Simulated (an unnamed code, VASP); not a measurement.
**Al3Sb2P in VASP and in the unnamed code**

File INCAR:

```
SYSTEM = Al3Sb2P
ALGO = Normal ; EDIFF = 1E-7
EDIFFG = -0.01 ; ENCUT = 600
GGA = PE ; IBRION = 2
ISIF = 3 ; ISMEAR = 0
LASPH = .True. ; LCHARG = .False.
LREAL = .False. ; LWAVE = .False.
NELM = 100 ; NSW = 100
PREC = Accurate ; SIGMA = 0.1
```

Contents of KPOINTS:

```
k-points
0
Gamma
  12 12 4
  0 0 0
```

The input POSCAR:

```
Al3Sb2P
1.0
    3.3402633592      0.0000000000      0.0000000000
    0.0000000000      3.3402633592      0.0000000000
    0.0000000000      0.0000000000     10.6701184964
Al Sb P
3 2 1
Direct
    0.5000000000      0.5000000000      0.1263312379
    0.5000000000      0.5000000000      0.5000000000
    0.5000000000      0.5000000000      0.8736687621
    0.0000000000      0.0000000000      0.3200375449
    0.0000000000      0.0000000000      0.6799624551
    0.0000000000      0.0000000000      0.0000000000
```

Input for the unnamed code:

```yaml
crystal:
  lattice:
    - [3.3402633592, 0.0, 0.0]
    - [0.0, 3.3402633592, 0.0]
    - [0.0, 0.0, 10.6701184964]
  atoms:
    - { symbol: Al, position: [0.5, 0.5, 0.1263312379] }
    - { symbol: Al, position: [0.5, 0.5, 0.5] }
    - { symbol: Al, position: [0.5, 0.5, 0.8736687621] }
    - { symbol: Sb, position: [0.0, 0.0, 0.3200375449] }
    - { symbol: Sb, position: [0.0, 0.0, 0.6799624551] }
    - { symbol: P, position: [0.0, 0.0, 0.0] }
basis:
  ecutwfc: 420
kpoints:
  mp_grid: { grid: [12, 12, 4] }
hamiltonian:
  xc: pbe
scf:
  occupations: { method: gaussian, width: 0.1 }
output:
  forces: true
  stress: true
  eigenvalues: true
  write_density: true
  write_potential: true
  elf: true
  volumetric_format: npy
relax:
  adjacent_minimum: "off"
  f_tol: 0.01
  max_steps: 80
  cell: { stress_tol: 0.05 }
```

Change from the starting cell: species swapped into the Al3Ni2Pt type (P4/mmm, No. 123).

Alike in both runs: task relaxation of cell and atoms; functional PBE; k mesh 12 × 12 × 4; occupations gaussian, width 0.1 eV; no spin polarisation.

```csv
,VASP,unnamed code
version,VASP 6.6.1,unnamed code
potentials or method,"VASP PAW PBE potentials, release 64 (Al, Sb, P), cutoff 600 eV","scalar-relativistic, plane waves, PAW"
valence electrons in the cell,24,44
```

The unnamed code gave:

- gap on the k mesh at the Fermi level, each at its own relaxed structure (eV): none
- relaxed volume (Å³/atom): 20.16
- relaxed length of the cell vector where the two differ most in proportion (Å): 11.096

Q: Estimate VASP's values.

A: gap on the k mesh at the Fermi level, each at its own relaxed structure (eV): none; relaxed volume (Å³/atom): 20.17; relaxed length of the cell vector where the two differ most in proportion (Å): 11.100.

A gap of «none» marks a metal or a gap that the smearing closes. VASP's potentials hold 24 valence electrons a cell and the unnamed code's 44, so a difference there can come from the potentials and not from the codes.

Neither program's run includes spin-orbit coupling. Noted on VASP's run: too few bands were computed for a metal, which may touch its energy and stress.

Run times:

- unnamed code: 251 s of wall time on 1 thread of an AMD EPYC (Zen 3), started by `dft run input.yaml --threads 1 --pin off --max-ram 2560MiB --backend cpu --events-out ev --progress --plain --runs-dir out`.

Each run was timed once on a shared host, so it is rough. The unnamed code's time covers its whole relaxation, of 7 steps. The unnamed code was a development build. These times show the scale of the cost.

A second look at the settings:

The output of the VASP run above holds a warning:

```
Your highest band is occupied at some k-points! Unless you are
performing a calculation for an insulator or semiconductor, without
unoccupied bands, you have included TOO FEW BANDS!! Please increase
the parameter NBANDS in file INCAR to ensure that the highest band
is unoccupied at all k-points. It is always recommended to include
a few unoccupied bands to accelerate the convergence of
molecular-dynamics runs (even for insulators or semiconductors),
since the presence of unoccupied bands improves wavefunction
prediction and helps to suppress 'band-crossings'.
```

With 16 bands the highest one wasn't always empty. A run without an empty band can't tell whether further states should be occupied, and if they should, its results are off.

So the calculation was run again with this line in the INCAR, and nothing else changed:

```
NBANDS = 23
```

The warning no longer appears.

|  | first run | second run |
| --- | --- | --- |
| relaxed volume per atom (Å³) | 20.17 | 20.16 |
| relaxed length of the third cell vector (Å) | 11.100 | 11.098 |

Here the values hardly move, which could only be known by checking.

Both runs used VASP 6.6.1, the later one in a build with local bug fixes.
